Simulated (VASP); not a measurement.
Ba4Nb:

```
Ba Nb
1.0
     5.64502    0.00000    0.00000
     0.00000    5.64502    0.00000
     0.00000    0.00000    5.64502
Ba Nb
4 1
Direct
  0.50000 0.00000 0.00000
  0.00000 0.50000 0.00000
  0.00000 0.00000 0.50000
  0.00000 0.00000 0.00000
  0.50000 0.50000 0.50000
```

The cell was generated, and may not be a known phase.

```yaml
Program: VASP 6.6.1
Task: relaxation of cell and atoms
Functional: PBE
Potentials_or_basis: VASP PAW PBE potentials, release 64 (Ba_sv, Nb_sv)
Cutoff: 500 eV
k_mesh: 3 × 3 × 3
Occupations: gaussian, width 0.2 eV
Spin: no spin polarisation
```

At the start: pressure 12.2 GPa; volume 35.98 Å³/atom.

Problem. Where does the relaxation end?

Solution. Over 3 steps the energy falls by 387.3 meV/atom and the volume is 50.42 Å³/atom (+40.1 %); space group Pm-3m (No. 221, to 0.1 Å) before and after.

The path:
| step | energy change (eV) | largest force (eV/Å) | pressure (GPa) | volume (Å³) |
| --- | --- | --- | --- | --- |
| 1 | 0.0000 | 0.0000 | 12.15 | 179.89 |
| 2 | -1.9323 | 0.0000 | -0.29 | 260.69 |
| 3 | -1.9367 | 0.0000 | 0.14 | 252.10 |

Final structure:
```cif
data_structure
_symmetry_space_group_name_H-M 'P 1'
_symmetry_Int_Tables_number 1
_cell_length_a 6.3172
_cell_length_b 6.3172
_cell_length_c 6.3172
_cell_angle_alpha 90.000
_cell_angle_beta 90.000
_cell_angle_gamma 90.000
_cell_volume 252.10
loop_
_atom_site_label
_atom_site_type_symbol
_atom_site_fract_x
_atom_site_fract_y
_atom_site_fract_z
_atom_site_occupancy
Ba1 Ba 0.50000 0.00000 0.00000 1
Ba2 Ba 0.00000 0.50000 0.00000 1
Ba3 Ba 0.00000 0.00000 0.50000 1
Ba4 Ba 0.00000 0.00000 0.00000 1
Nb1 Nb 0.50000 0.50000 0.50000 1
```

Caveat: the k points lie up to 0.33 Å⁻¹ apart in the final cell, too coarse for converged energies and pressures of a metal; the volume moved by over 15 % at a fixed basis, so the end points are rough; the highest band isn't always empty, so the run may have too few bands.

Run time: the PBE cell relaxation behind this (5 atoms in its input) took 3.5 min of wall time on one MPI rank of Intel Xeon (Emerald Rapids). Command: `mpirun -np 1 vasp_std > vasp.out`. The host was shared with other jobs.

A second look at the settings:

There is a warning in the output of the VASP run above:

```
Your highest band is occupied at some k-points! Unless you are
performing a calculation for an insulator or semiconductor, without
unoccupied bands, you have included TOO FEW BANDS!! Please increase
the parameter NBANDS in file INCAR to ensure that the highest band
is unoccupied at all k-points. It is always recommended to include
a few unoccupied bands to accelerate the convergence of
molecular-dynamics runs (even for insulators or semiconductors),
since the presence of unoccupied bands improves wavefunction
prediction and helps to suppress 'band-crossings'.
```

With 31 bands the highest one wasn't always empty. A run without an empty band can't tell whether further states should be occupied, and if they should, its results are off.

The run was repeated with this line in the INCAR, all else as before:

```
NBANDS = 44
```

The warning no longer appears.

|  | first run | second run |
| --- | --- | --- |
| relaxed volume per atom (Å³) | 50.42 | 50.45 |
| relaxed length of the first cell vector (Å) | 6.317 | 6.319 |

Here the values hardly move, which could only be known by checking.

Both runs used VASP 6.6.1, the later one in a build with local bug fixes. The second took 172 s on one core of an Intel Xeon Platinum 8375C, on a shared host.
